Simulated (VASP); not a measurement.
# Li3Ga2: melt and quench, part 5 of 9

Wanted: a disordered model of Li3Ga2 and its electronic states. The start is a cell from a database of measured crystal structures.

VASP 6.6.1; PBEsol; plane waves and PAW (Ga, Li).

So far. Step 2 (Relax the host): The run ended after 6 ionic steps, 0.021 eV below its first step, once forces and stress met EDIFFG = -0.02.

## 4. Molecular dynamics, ensemble langevin, TEBEG 2500 (continued)

From OUTCAR (step 4):

```text
 Found      8 irreducible k-points:

   NELECT =      72.0000    total number of electrons

 E-fermi :   1.8738

 k-point     1 :       0.0000    0.0000    0.0000
  band No.  band energies     occupation
    ...
     33       1.3498      1.83855
     34       1.4568      1.74782
     35       1.6096      1.54635
     36       1.7123      1.35816
     37       1.9026      0.93323
     38       2.2254      0.32693
     39       2.3007      0.24224
     40       2.5153      0.09684
     41       2.6391      0.05567
     42       2.7452      0.03440
    ...

 k-point     2 :       0.5000    0.0000   -0.0000
  band No.  band energies     occupation
    ...
     34       1.4657      1.73857
     35       1.7075      1.36789
     36       1.7473      1.28548
     37       1.9108      0.91425
     38       2.0522      0.60789
     39       2.2044      0.35452
     40       2.4752      0.11551
     41       2.5722      0.07519
     42       2.6874      0.04474
     43       3.0719      0.00765
    ...

  Total       14.0701529     19.4335398     18.0293993      5.3586390      2.0533221     -4.2279352
  in kB       35.1948800     48.6107798     45.0984826     13.4040234      5.1361508    -10.5756968
  external PRESSURE =      42.9680474 kB  Pullay stress =       0.0000000 kB

 POSITION                                       TOTAL-FORCE (eV/Angst)
 -----------------------------------------------------------------------------------
      3.35072      2.48617     12.65548         0.048007      0.695367     -0.199730
      3.34909     -1.03136     17.84260         0.144672      0.530394     -0.138134
      0.91721      4.08175     17.50101        -0.086990      0.932828      0.035419
     -1.52536     -0.63591     12.03715        -0.076557     -1.507804     -0.799208
      2.46928      1.51657      7.22888         1.189991      0.097640      0.371726
     -1.71188      0.38205     20.60319        -0.034782      0.257175      0.672148
      0.94278      3.37620     12.65672         0.224488     -0.098225     -0.080825
     -1.21267      0.10736     18.35423         0.665008     -0.292931     -1.559855
      1.68869      0.72013     11.25172        -0.735036      0.295431     -0.901669
     -1.35986     -1.96216     16.74498        -0.005513     -0.563343     -0.044991
     -1.62676      1.15135     15.97179         0.251169      0.488573      0.251099
     -0.82779      1.65763     11.80700         1.423645      1.268505      0.660109
      1.08496      1.02393     16.48936        -0.253418     -0.735496      0.224450
     -1.09602     -3.16776     10.98017        -1.167475      0.177137      1.172750
      3.77396     -0.00458     12.29963        -0.267292     -1.136624      0.538431
      2.93673     -0.87395     15.28100         0.001172      0.133095      0.148643
      1.08742     -3.98353     12.19178         0.264533      0.499909     -0.038423
      1.60954      0.89568     13.73663        -0.518751      0.842811      0.696715
     -3.43951     -0.66906     14.43735         0.371868     -0.211860     -0.703409
      2.07432      1.25680     19.09693         0.146286     -0.096303     -1.232440
      1.08442      0.70665      5.36241         0.346709      0.192749      0.020711
      0.88771     -0.89597      8.07430         0.144767      0.581302     -0.049868
     -2.18053     -1.92273     19.38077        -0.246109      0.701174     -0.185964
      1.20082     -1.46814     16.86290        -1.263566     -0.188487     -0.635102
     -1.86072      1.11652      9.84660         0.004304     -1.127392     -0.765090
      1.48099     -1.22002     12.99954        -0.669929     -0.769614      0.162723
     -0.91608     -0.11320     14.06203         0.732781      0.505588      1.350388
     -3.39701     -0.41091     16.74462        -0.104211     -0.864847      0.219255
     -1.16191     -2.73403     14.03426        -0.324142     -0.244187     -0.016742
      1.17764     -1.56256     19.24212        -0.485190      0.247863      0.687182
     -0.48695      2.40221     18.76105        -0.276559      0.291237      0.068822
     -0.81321     -0.18066     22.99755        -0.153194     -0.153850      0.207638
     -1.56904      0.11603      7.00841         0.192831      0.864434      0.424786
      0.17154     -1.48512     10.25256         0.986700      0.678381      0.022312
     -3.23907      1.22494     11.91073         0.379942      0.054920      0.124057
     -0.56795     -1.02215      5.27324         0.371517     -0.897361      0.108155
      3.91322      2.45259     10.10126         0.074612     -1.263993     -0.273839
      0.66737      1.41843      9.06586        -0.467673     -0.179523     -0.235785
      0.20477      2.97134     15.45778        -0.338075      0.330385     -1.043221
      0.85753      0.69172     20.83087        -0.489271     -0.337920      0.732354
 -----------------------------------------------------------------------------------
    total drift:                                0.001269     -0.002859     -0.004424

  FREE ENERGIE OF THE ION-ELECTRON SYSTEM (eV)
  ---------------------------------------------------
  free  energy   TOTEN  =      -101.3657160342 eV

  energy  without entropy=      -99.5391902898  energy(sigma->0) =     -100.45245316

[... 5 parts as in an earlier step ...]

[... 6 further parts left out ...]
```

The trajectory, sampled:

| time (fs) | T (K) | potential (meV/atom) |
| --- | --- | --- |
| 1.0 | 2296 | 0.0 |
| 13.0 | 2596 | -5.0 |
| 25.0 | 2329 | 49.0 |
| 37.0 | 2290 | 26.4 |
| 49.0 | 2456 | 20.8 |
| 61.0 | 2527 | 0.1 |
| 73.0 | 2492 | -45.7 |
| 85.0 | 2266 | -41.1 |
| 96.0 | 1928 | -44.7 |
| 108.0 | 1836 | -49.3 |
| 120.0 | 1713 | -52.0 |
| 132.0 | 1919 | -83.2 |
| 144.0 | 1578 | -79.9 |
| 156.0 | 1563 | -95.3 |
| 168.0 | 1717 | -141.9 |
| 180.0 | 1324 | -146.1 |

Mean square displacement at the end: Ga 0.89 Å², Li 2.1 Å².

Positions (Å) and forces (eV/Å) at 180.0 fs:

```xyz
40
Lattice="4.422 2.553 9.456 -4.422 2.553 9.456 0.000 -5.106 9.456" Properties=species:S:1:pos:R:3:forces:R:3 pbc="T T T"
Ga    3.351    2.486   12.655    0.048    0.695   -0.200
Ga    3.349   -1.031   17.843    0.145    0.530   -0.138
Ga    0.917    4.082   17.501   -0.087    0.933    0.035
Ga   -1.525   -0.636   12.037   -0.077   -1.508   -0.799
Ga    2.469    1.517    7.229    1.190    0.098    0.372
Ga   -1.712    0.382   20.603   -0.035    0.257    0.672
Ga    0.943    3.376   12.657    0.224   -0.098   -0.081
Ga   -1.213    0.107   18.354    0.665   -0.293   -1.560
Ga    1.689    0.720   11.252   -0.735    0.295   -0.902
Ga   -1.360   -1.962   16.745   -0.006   -0.563   -0.045
Ga   -1.627    1.151   15.972    0.251    0.489    0.251
Ga   -0.828    1.658   11.807    1.424    1.269    0.660
Ga    1.085    1.024   16.489   -0.253   -0.735    0.224
Ga   -1.096   -3.168   10.980   -1.167    0.177    1.173
Ga    3.774   -0.005   12.300   -0.267   -1.137    0.538
Ga    2.937   -0.874   15.281    0.001    0.133    0.149
Li    1.087   -3.984   12.192    0.265    0.500   -0.038
Li    1.610    0.896   13.737   -0.519    0.843    0.697
Li   -3.440   -0.669   14.437    0.372   -0.212   -0.703
Li    2.074    1.257   19.097    0.146   -0.096   -1.232
Li    1.084    0.707    5.362    0.347    0.193    0.021
Li    0.888   -0.896    8.074    0.145    0.581   -0.050
Li   -2.181   -1.923   19.381   -0.246    0.701   -0.186
Li    1.201   -1.468   16.863   -1.264   -0.188   -0.635
Li   -1.861    1.117    9.847    0.004   -1.127   -0.765
Li    1.481   -1.220   13.000   -0.670   -0.770    0.163
Li   -0.916   -0.113   14.062    0.733    0.506    1.350
Li   -3.397   -0.411   16.745   -0.104   -0.865    0.219
Li   -1.162   -2.734   14.034   -0.324   -0.244   -0.017
Li    1.178   -1.563   19.242   -0.485    0.248    0.687
Li   -0.487    2.402   18.761   -0.277    0.291    0.069
Li   -0.813   -0.181   22.998   -0.153   -0.154    0.208
Li   -1.569    0.116    7.008    0.193    0.864    0.425
Li    0.172   -1.485   10.253    0.987    0.678    0.022
Li   -3.239    1.225   11.911    0.380    0.055    0.124
Li   -0.568   -1.022    5.273    0.372   -0.897    0.108
Li    3.913    2.453   10.101    0.075   -1.264   -0.274
Li    0.667    1.418    9.066   -0.468   -0.180   -0.236
Li    0.205    2.971   15.458   -0.338    0.330   -1.043
Li    0.858    0.692   20.831   -0.489   -0.338    0.732
```

This step gave:

| Property | Result |
| --- | --- |
| electronic cycles | 736 |
| mean temperature over the second half | 1720 K |
| mean potential energy over the second half | -2.471 eV/atom |

Second half of the stage. Pair distribution g(r) against r; read off at these points:

```csv
r (Å),Li-Li,Li-Ga,Ga-Ga
0.04,0,0,0
0.21,0,0,0
0.39,0,0,0
0.56,0,0,0
0.64,0,0,0
0.81,0,0,0
0.99,0,0,0
1.16,0,0,0
1.33,0,0,0
1.50,0,0,0
1.67,0,0,0
1.84,0,0,0
1.93,0.019,0,0
2.10,0.593,0.234,0
2.27,1.08,1.18,1.08
2.44,1.28,2.40,1.48
2.53,1.42,2.38,1.79
2.61,1.25,2.27,2.45
2.70,1.59,2.05,2.02
2.79,1.53,1.80,1.80
2.96,1.14,1.69,1.03
3.04,1.29,1.34,0.719
3.13,1.33,0.976,0.965
3.21,1.23,1.13,0.779
3.39,0.624,1.04,0.932
3.56,0.778,0.767,0.428
3.73,0.762,0.694,0.401
3.90,0.652,0.641,0.448
4.07,0.681,0.987,0.364
4.16,0.868,1.10,1.35
4.33,0.918,1.12,0.512
4.50,1.04,1.10,1.31
4.59,1.27,1.05,1.28
4.67,1.15,1.06,1.57
4.84,1.12,1.08,1.35
5.01,1.14,1.11,1.67
5.10,1.24,1.11,1.30
5.19,1.15,1.21,1.1
5.36,0.971,1.06,1.12
5.44,0.987,0.953,0.842
5.61,1.01,0.899,0.703
5.79,0.95,0.817,0.847
5.96,0.877,0.772,0.969
```

Beyond half the shortest lattice vector, 4.4 Å, g(r) counts periodic images.

From every step, with the plain mean of all displacements taken off; figures from the saved frames alone differ a little. Table of mean square displacement by time:

```
time (fs)  Ga (Å²)  Li (Å²)
       10   0.0106   0.0849
       20    0.044     0.29
       30   0.0944    0.492
       40    0.143    0.608
       50    0.195    0.619
       60    0.253    0.583
       70    0.313    0.597
       80    0.388    0.688
       90    0.479    0.801
      100    0.572    0.898
      110    0.645     1.02
      120    0.702     1.16
      130    0.757     1.28
      140    0.804     1.42
      150    0.851     1.54
      160    0.903     1.64
      170    0.954     1.76
```

Measured cost of this study's runs, whether or not they are used above (VASP, PBEsol, Li3Ga2), all on 4 MPI ranks of AMD EPYC 9R45 (Zen 5), shared host:

| run | atoms | k-mesh | cutoff | wall time |
| --- | --- | --- | --- | --- |
| cell relaxation | 5 | 5×5×5 | 350 eV | 9.6 s |
| dynamics of 150 steps | 40 | 2×2×2 | 220 eV | 10 min |
| dynamics of 180 steps | 40 | 2×2×2 | 220 eV | 13 min |
| dynamics of 72 steps | 40 | 2×2×2 | 220 eV | 4.5 min |
| relaxation of atoms | 40 | 2×2×2 | 300 eV | 8 min |
| SCF and DOS | 40 | 2×2×2 | 300 eV | 25 s |

Unfinished runs aren't counted, among them the first leg of a relaxation that had to be continued: 10 min for Li3Ga2.

## Going back: the k mesh of a metal's dynamics

The dynamics of Li3Ga2 at PBEsol with SIGMA = 0.2154 has a 2×2×2 mesh on 40 atoms. A supercell needs fewer k points than a small cell, but a metal's forces depend on its Fermi surface, which so few points may not resolve. VASP doesn't warn of that. Single points on the positions of the run's POSCAR and of its CONTCAR, with a tighter EDIFF, measure it:

| k mesh | r.m.s. force error at CONTCAR (meV/Å) | energy at CONTCAR less that at POSCAR (meV/atom) | wall time |
| --- | --- | --- | --- |
| 2×2×2 | 32.9 | -143.9 | 70 s on 4 ranks, 2 runs |
| 3×3×3 | 7.6 | -139.7 | 2 min on 4 ranks, 2 runs |
| 4×4×4 | 2.3 | -139.4 | 6.5 min on 4 ranks, 2 runs |
| 5×5×5 | 0.4 | -139.4 | 8.5 min on 4 ranks, 2 runs |
| 6×6×6 | reference | -139.4 | 17 min on 4 ranks, 2 runs |

On the first mesh the force components are off by 33 meV/Å (5.4 % of the r.m.s. force), and the energy difference by 4.5 meV/atom. On 4×4×4 those errors are 2.3 meV/Å (0.39 % of the r.m.s. force) and 0.0 meV/atom.

Below, "first run" is the dynamics of Li3Ga2 at PBEsol with SIGMA = 0.2154. The rerun repeats the dynamics from the same start on the 4×4×4 mesh. Changes from the first run's INCAR to the rerun's:

```diff
+KPAR = 4
```

The rerun's KPOINTS:

```
Automatic mesh
0
Gamma
4 4 4
0 0 0
```

KPAR sets how the ranks divide the work, and VASP may round the number of bands up to suit it. The runs side by side (means are over each run's second half):

| run | k mesh | mean temperature (K) | mean potential energy above the first step (meV/atom) | wall time |
| --- | --- | --- | --- | --- |
| first run | 2×2×2 | 1720 | -83.1 | 13 min on 4 ranks |
| the same again | 2×2×2 | 1720 | -83.1 | 25 min on 4 ranks |
| rerun | 4×4×4 | 1713 | -81.2 | 26 min on 16 ranks |

The first run was on 4 MPI ranks of AMD EPYC 9R45 (Zen 5), shared host. The later ones used another build of VASP 6.6.1, on AMD EPYC (Zen 3 and Zen 4) in virtual machines on shared hosts, so their times compare only roughly.

The mean temperature goes from 1720 to 1713 K and the mean potential energy above the first step goes from -83.1 to -81.2 meV/atom. Values from runs this short scatter by chance, so the single points are the cleaner test. An error of the size that they show can bias averages and structure, though runs this short can't measure by how much. Later steps weren't repeated from the new trajectory.

(Part 5 of 9 ends here.)

[Lines on the potential files, build, host, timing and source positions are cut from VASP's logs without a mark.]

[Logs are printed without paths, hosts, clocks, repeated set-up lines and the standing remarks that a program may print on its own settings, such as how far it seeks lower states.]

[Hosts, paths, dates, database ids (printed as entryN), source tags and the programs' standing remarks are cut or masked in the printed files.]

[Runs that stopped without an error message from VASP are left out.]
